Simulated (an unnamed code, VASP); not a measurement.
## Cross-check of Te2W between VASP and the unnamed code

One calculation is typed for both programs; each brings its own data sets. How far apart do they land? Of the first pair: The structure shown is the start of the unnamed-code relaxation below; VASP solves that cell, so the two are compared at the walk's first step.

Program: the unnamed code. Level of theory: plane waves, with VASP 6.6.1 beside it; PBE. Results are calculated unless marked as measured.

**1. Starting point**

The cell holds 3 atoms: 1 W and 2 Te. Its edges and angles: a = 3.620 Å, b = 6.270 Å, c = 31.079 Å, α = 90.0°, β = 90.0°, γ = 30.0°. Vacuum lies along c. The height across the vacuum is the one that the program set for its solve, not the one typed.

**2. The unnamed code: relaxation, PBE**

The unnamed code runs on its default PAW (the set named soft_2) files.

The two programs are compared at the cell with which this relaxation starts, whose forces are those of its first step.

input.yaml

```yaml
crystal:
  lattice:
    - [3.6200076, 0.0, 0.0]
    - [5.4300114, 3.13501854, 0.0]
    - [0.0, 0.0, 19.57947964]
  atoms:
    - { symbol: W, position: [0.0, 0.33333333, 0.50004662] }
    - { symbol: Te, position: [0.0, 0.0, 0.59293953] }
    - { symbol: Te, position: [0.0, 0.0, 0.40706047] }
  periodic: [true, true, false]
kpoints:
  mp_grid: { grid: [14, 14, 1] }
scf:
  occupations: { method: fermi_dirac, width: 0.05 }
hamiltonian:
  xc: pbe
  pseudopotentials: { kind: paw }
output:
  forces: true
  stress: true
relax:
  f_tol: 0.02
  max_steps: 50
  cell: {}
```

Command:

```bash
$ dft run input.yaml --threads 4 --pin off --max-ram 8192MiB --backend cpu --events-out ev --progress --plain --runs-dir out
```

Some long numbers in the logs are rounded to 6 decimals here.

Output:

```text
Warning: crystal.periodic: the lattice vector that does not repeat stood 0.000° off the slab's normal, 19.579 Å along it as the deck builds it. The run solves the slab on a vector along the normal, 31.079 Å long, with every atom where it was (on the deck's vector they left 15.94 Å outside them, and the widest stretch free of ions among them is 1.82 Å). A fractional position that the run reports is one of the run's ce [...]
crystal.periodic: the lattice vector that does not repeat stood 0.000° off the slab's normal, 19.579 Å along it as the deck builds it. The run solves the slab on a vector along the normal, 31.079 Å long, with every atom where it was (on the deck's vector they left 15.94 Å outside them, and the widest stretch free of ions among them is 1.82 Å). A fractional position that the run reports is one of the run's cell, which [...]
Engine: dft, x86_64-unknown-linux-gnu
Pseudopotentials: kind: paw
Pseudopotential: W, paw, valence charge 14, recommended cutoff 420 eV (normal), W.paw
Pseudopotential: Te, paw, valence charge 16, recommended cutoff 420 eV (normal), Te.paw
Functional definition: PBE
  parameter kappa = 0.804
  parameter beta = 0.066725
  exchange = pbe_x(kappa = kappa, mu = beta*pi^2/3)
  correlation = pbe_c(beta = beta)
Crystal: 3 atoms, lattice volume = 352.707 Å³
Basis set: ecut = 420 eV, 6775 PW (Γ), exchange–correlation on 50×90×432 points (8 copies of the dense FFT grid, shifted against one another)
Bands: 28, of which v1, the nominal top of the filled ones, is band 23 counted from 1 (22 counted from 0)
Symmetry: 6 space group operations
Space group: P3m1 (ITA 156), of the structure as read, at distance tolerance 7.1e-5 Å
k-points: 24 of 196 (time reversal used)
Non-local potential: W, projectors of the file, l = 0: 3, l = 1: 2, l = 2: 2, l = 3: 1
Non-local potential: Te, projectors of the file, l = 0: 2, l = 1: 2, l = 2: 2, l = 3: 2
PAW form: soft (Blöchl's): semilocal exchange-correlation on the pseudo side does not see the compensation charge
PAW one-centre angular grid: W, 590 points (default); XC on 64 Gauss nodes
PAW one-centre angular grid: Te, 590 points (default); XC on 64 Gauss nodes
Initial density: superposition of atomic densities (neutral atoms: chi_scale 0, normalization atom), corrected by the library's trained network
Initial wavefunctions: pseudopotential atomic-orbital guess
Functional: x = pbe(κ = 0.804, μ = 0.219515), c = pbe(β = 0.066725)
SCF iter   1: F=—  HF=-24344.891714 eV  |F-HF|=—  |Δ(HF+E_count)|=         —  Δρ=1.98e-3  dr2=6.23e-3  ethr=1.77e-3  ⟨swp⟩=15.0  Hψ=4933  notcnv=0
preconditioner: auto → Resta (q_TF=auto, 1.943 Å⁻¹)  ε∞=2.3  [insulator: Δε(μ)=1.081 eV  Ē_g=7.268 eV  σ=0.050 eV  W_gap=1.00  n_scr=18 (ndim 8)  ℏωp=8.4 eV  f_vac=0.752  D(μ)=0.00/eV (n_scr^D=0)  ε∞_Penn≈2.3  vacuum switching on, ρ_ref=3.8e-3 e/Å³]
[...]
SCF iter  11: F=-24344.929692 eV  HF=-24344.929692 eV  |F-HF|=2.04e-10  |Δ(HF+E_count)|=  5.68e-10  Δρ=2.89e-8  dr2=8.82e-12  ethr=1.00e-12  ⟨swp⟩=10.8  Hψ=4549  notcnv=0
SCF 3 converged in 11 iterations: F = -24344.929692 eV  dr2 = 8.82e-12
  Residual-converged pass: ⟨swp⟩=1.0  Hψ=771  notcnv=0  max |occ|·‖R‖ = 7.1e-9 eV (tolerance 1.0e-8 eV)  dr2=8.82e-12  dr2_onsite=1.87e-13  max |Δocc| = 2.1e-17
relax step   3: F+E_penalty+E_count = -24344.92969211 eV  Δ(F+E_penalty+E_count) = -2.889e-2 eV  max|allowed force component| = 7.788e-2 eV/Å  Δτ_max = 0.0112 Å  P = -0.910 N/m  Ω = 345.896 Å³  energy of the carried Pulay correction = +3.071e-4 eV  fix = [c, alpha, beta]  reactions: c -0.000 N/m  (11 SCF iters, accepted)
[...]
relax step   4: F+E_penalty+E_count = -24344.93413846 eV  Δ(F+E_penalty+E_count) = -4.446e-3 eV  max|allowed force component| = 2.132e-2 eV/Å  Δτ_max = 0.0087 Å  P = +0.122 N/m  Ω = 339.694 Å³  energy of the carried Pulay correction = +5.920e-4 eV  fix = [c, alpha, beta]  reactions: c +0.000 N/m  (8 SCF iters, dr2 threshold 3.00e-7 eV, accepted)
[...]
relax step   5: F+E_penalty+E_count = -24344.93429004 eV  Δ(F+E_penalty+E_count) = -1.516e-4 eV  max|allowed force component| = 4.819e-3 eV/Å  Δτ_max = 0.0041 Å  P = +0.003 N/m  Ω = 340.806 Å³  energy of the carried Pulay correction = +5.405e-4 eV  fix = [c, alpha, beta]  reactions: c +0.000 N/m  (7 SCF iters, dr2 threshold 2.84e-8 eV, accepted)
[...]
relax step   6: F+E_penalty+E_count = -24344.93374234 eV  Δ(F+E_penalty+E_count) = +5.477e-4 eV  max|allowed force component| = 4.922e-3 eV/Å  Δτ_max = 0.0000 Å  P = +0.003 N/m  Ω = 340.806 Å³  fix = [c, alpha, beta]  reactions: c +0.000 N/m  stress off target by 3.08e-3 N/m on what of the cell is left free  SCF on the basis re-selected at this cell (its energy is not comparable with the rows above)  (8 SCF iters)
basis re-selected at this cell: Δ(F+E_penalty+E_count) = +5.477e-4 eV, ΔP = -0.000 N/m vs the last step (what re-selecting the basis moved, of the pressure what is left beyond the Pulay correction that the steps carried, after the strain that the cell walked since its last selection, with what the two solves' SCF thresholds leave and, on support functions, any second-order correction that the steps lacked; it is no measure of the basis error at this ecutwfc). The dense FFT grid was sized anew with the basis: this SCF ran on 24×45×216 points, the steps before it on 25×45×216, so part of this shift can come from that change (see relax.cell in the input reference). [rest of the remark cut]
SCF converged after 8 iterations
Free energy (F): -24344.933742 eV
Harris-Foulkes:  -24344.933742 eV  (|F-HF|=2.55e-11)
Internal energy: -24344.933742 eV  (E = F + TS)
E sigma→0 (E₀):  -24344.933742 eV
Entropy (-TS):   -0.000001 eV (-0.000 meV/atom)
Fermi energy:    -4.139486 eV
--- Per-component energies (eV) ---
  E_band       = -1405.615344
  E_kinetic    = 811.693548
  E_local      = -106608.079780  (includes V_loc(G=0)·N_el)
  E_nonlocal   = -618.345089
  E_hartree    = 53171.318477
  E_xc         = -515.124627
  E_vxc        = -446.633661  (∫ρ·V_xc dr)
  E_paw        = -17888.442700  (= ΣΔE_a)
  E_vpaw       = -886.887061  (= ΣTr[D̂ρ^β])
  E_aug_tail   = -0.000422  (compensation charges beyond the density's cutoff)
  E_ewald      = 47302.046851
  E_smearing   = -0.000001  (= −TS)
  E_closure    = 0.000000  (closes the sum)
  Σ components = -24344.933742   (vs F -24344.933742, Δ=0.00e0)
--- Forces (eV/Å), atoms counted from 1 ---
  atom   1  W     -0.00000000     0.00000000     0.00000069
  atom   2  Te     0.00000000    -0.00000000     0.00492073
  atom   3  Te     0.00000000    -0.00000000    -0.00492154
  max |Σ_I F_I| component: 1.11e-7 eV/Å
--- 2D stress c σ (N/m, compression-positive) ---
        0.003077      -0.000000      -0.000000
       -0.000000       0.003077      -0.000000
       -0.000000      -0.000000       0.000000
  P = ½ c Tr σ = 0.0031 N/m
--- Relaxed structure (5 steps of the walk, 4 accepted, 1 SCFs on fresh bases) ---
  F+E_penalty+E_count = -24344.93374234 eV   max|allowed force component| = 4.922e-3 eV/Å   (the final SCF, on the basis selected at the relaxed cell)
  cell:  # Å, volume = 340.8062 Å³
    - [3.558411, 8.317241191495142e-16, 0]
    - [5.337616, 3.081674, 0]
    - [0, 0, 31.078831]
  atoms:
    - { symbol: W, position: [1.1102230246251565e-16, 0.333333, 0.315007] }
    - { symbol: Te, position: [-1.2333661992389653e-19, 1.2335811476632911e-17, 0.373354] }
    - { symbol: Te, position: [1.3577914998613463e-19, 1.2335811476632911e-17, 0.256659] }
```

It took 23 s on 4 threads of Intel Xeon Platinum 8488C (Sapphire Rapids), shared host; peak memory 0.86 GiB.

The column dr2 measures how far the density is from self-consistency, as an energy; F and HF (Harris–Foulkes) agree once it is small.

**3. VASP: single point, PBE, start cell, pair 1**

The same cell, functional, mesh and smearing now go to VASP, with its own data sets.

Lines of VASP's logs that name or quote its potential files are left out.

INCAR

```
SYSTEM = Te2W
PREC = Accurate
ENCUT = 520
EDIFF = 1E-06
NELM = 120
ISMEAR = -1
SIGMA = 0.05
LREAL = .FALSE.
ALGO = Normal
GGA = PE
NBANDS = 15
LASPH = .TRUE.
LORBIT = 11
LWAVE = .FALSE.
LCHARG = .FALSE.
ISIF = 2
LDIPOL = .TRUE.
IDIPOL = 3
DIPOL = 0.5 0.5 0.315
LVHAR = .TRUE.
GGA_COMPAT = .FALSE.
EFERMI = MIDGAP
NELMDL = -8
KPAR = 2
```

POSCAR

```
Te2W
1.0
    3.6200080000      0.0000000000      0.0000000000
    5.4300110000      3.1350190000      0.0000000000
    0.0000000000      0.0000000000     31.0788310000
W Te
1 2
Direct
    0.0000002516      0.3333332270      0.3150264243
    0.0000000000      0.0000000000      0.3735483809
    0.0000000000      0.0000000000      0.2564456816
```

KPOINTS

```
Automatic mesh
0
Gamma
14 14 1
0 0 0
```

The projector-augmented-wave data sets are W and Te (PBE family, release 64).

Command:

```bash
$ mpirun -np 2 vasp_std
```

Output:

```text
[banner, memory and clock lines left out]
running    2 mpi-ranks, on    1 nodes
 distrk:  each k-point on    1 cores,    2 groups
 distr:  one band on    1 cores,    1 groups

 POSCAR found type information on POSCAR W Te
 POSCAR found :  2 types and       3 ions
 LDA part: xc-table for (Slater+PW92), standard interpolation
 POSCAR, INCAR and KPOINTS ok, starting setup
 FFT: planning ... GRIDC
 FFT: planning ... GRID_SOFT
 FFT: planning ... GRID
 WAVECAR not read
 entering main loop
       N       E                     dE             d eps       ncg     rms          rms(c)
DAV:   1     0.114208810300E+03    0.11421E+03   -0.50516E+03   720   0.803E+02
DAV:   2    -0.596952340680E+01   -0.12018E+03   -0.11198E+03  1183   0.134E+02
DAV:   3    -0.197990336254E+02   -0.13830E+02   -0.13455E+02  1029   0.550E+01
DAV:   4    -0.202479286687E+02   -0.44890E+00   -0.44499E+00   935   0.127E+01
DAV:   5    -0.202614385926E+02   -0.13510E-01   -0.13507E-01  1091   0.221E+00
DAV:   6    -0.202616216033E+02   -0.18301E-03   -0.18301E-03  1001   0.203E-01
DAV:   7    -0.202616256624E+02   -0.40591E-05   -0.40590E-05  1133   0.322E-02
DAV:   8    -0.202616257189E+02   -0.56437E-07   -0.56559E-07   846   0.314E-03    0.174E+01
DAV:   9    -0.196896375692E+02    0.57199E+00   -0.22065E+00  1073   0.932E+00    0.809E+00
DAV:  10    -0.196154886969E+02    0.74149E-01   -0.16368E+00   916   0.865E+00    0.457E+00
DAV:  11    -0.194442200861E+02    0.17127E+00   -0.26443E-01   909   0.393E+00    0.918E-01
DAV:  12    -0.194419549654E+02    0.22651E-02   -0.72600E-02   944   0.157E+00    0.351E-01
DAV:  13    -0.194402931503E+02    0.16618E-02   -0.38367E-03   965   0.448E-01    0.328E-01
DAV:  14    -0.194398290479E+02    0.46410E-03   -0.66419E-04   944   0.148E-01    0.212E-01
[...]
DAV:  19    -0.194399310504E+02   -0.11344E-03   -0.87382E-06   818   0.157E-02    0.958E-03
DAV:  20    -0.194399776581E+02   -0.46608E-04   -0.60750E-06   839   0.942E-03    0.108E-02
DAV:  21    -0.194400042852E+02   -0.26627E-04   -0.13291E-06   794   0.727E-03    0.318E-03
DAV:  22    -0.194400143989E+02   -0.10114E-04   -0.45215E-07   669   0.321E-03    0.235E-03
DAV:  23    -0.194400159145E+02   -0.15156E-05   -0.83976E-08   787   0.189E-03    0.195E-03
DAV:  24    -0.194400203493E+02   -0.44347E-05   -0.21606E-07   605   0.227E-03    0.122E-03
DAV:  25    -0.194400221523E+02   -0.18030E-05   -0.41670E-08   668   0.136E-03    0.163E-03
DAV:  26    -0.194400223202E+02   -0.16797E-06   -0.95822E-09   689   0.549E-04
   1 F= -.19440022E+02 E0= -.19440021E+02  d E =-.193776E-05
```

(Part 1 of 2 ends here.)

[Lines on the potential files, build, host, timing and source positions are cut from VASP's logs without a mark.]

[Logs are printed without paths, hosts, clocks, repeated set-up lines and the standing remarks that a program may print on its own settings, such as how far it seeks lower states.]

[Hosts, paths, dates, database ids (printed as entryN), source tags and the programs' standing remarks are cut or masked in the printed files.]

[VASP runs that did not converge can be left out without a line of their own.]
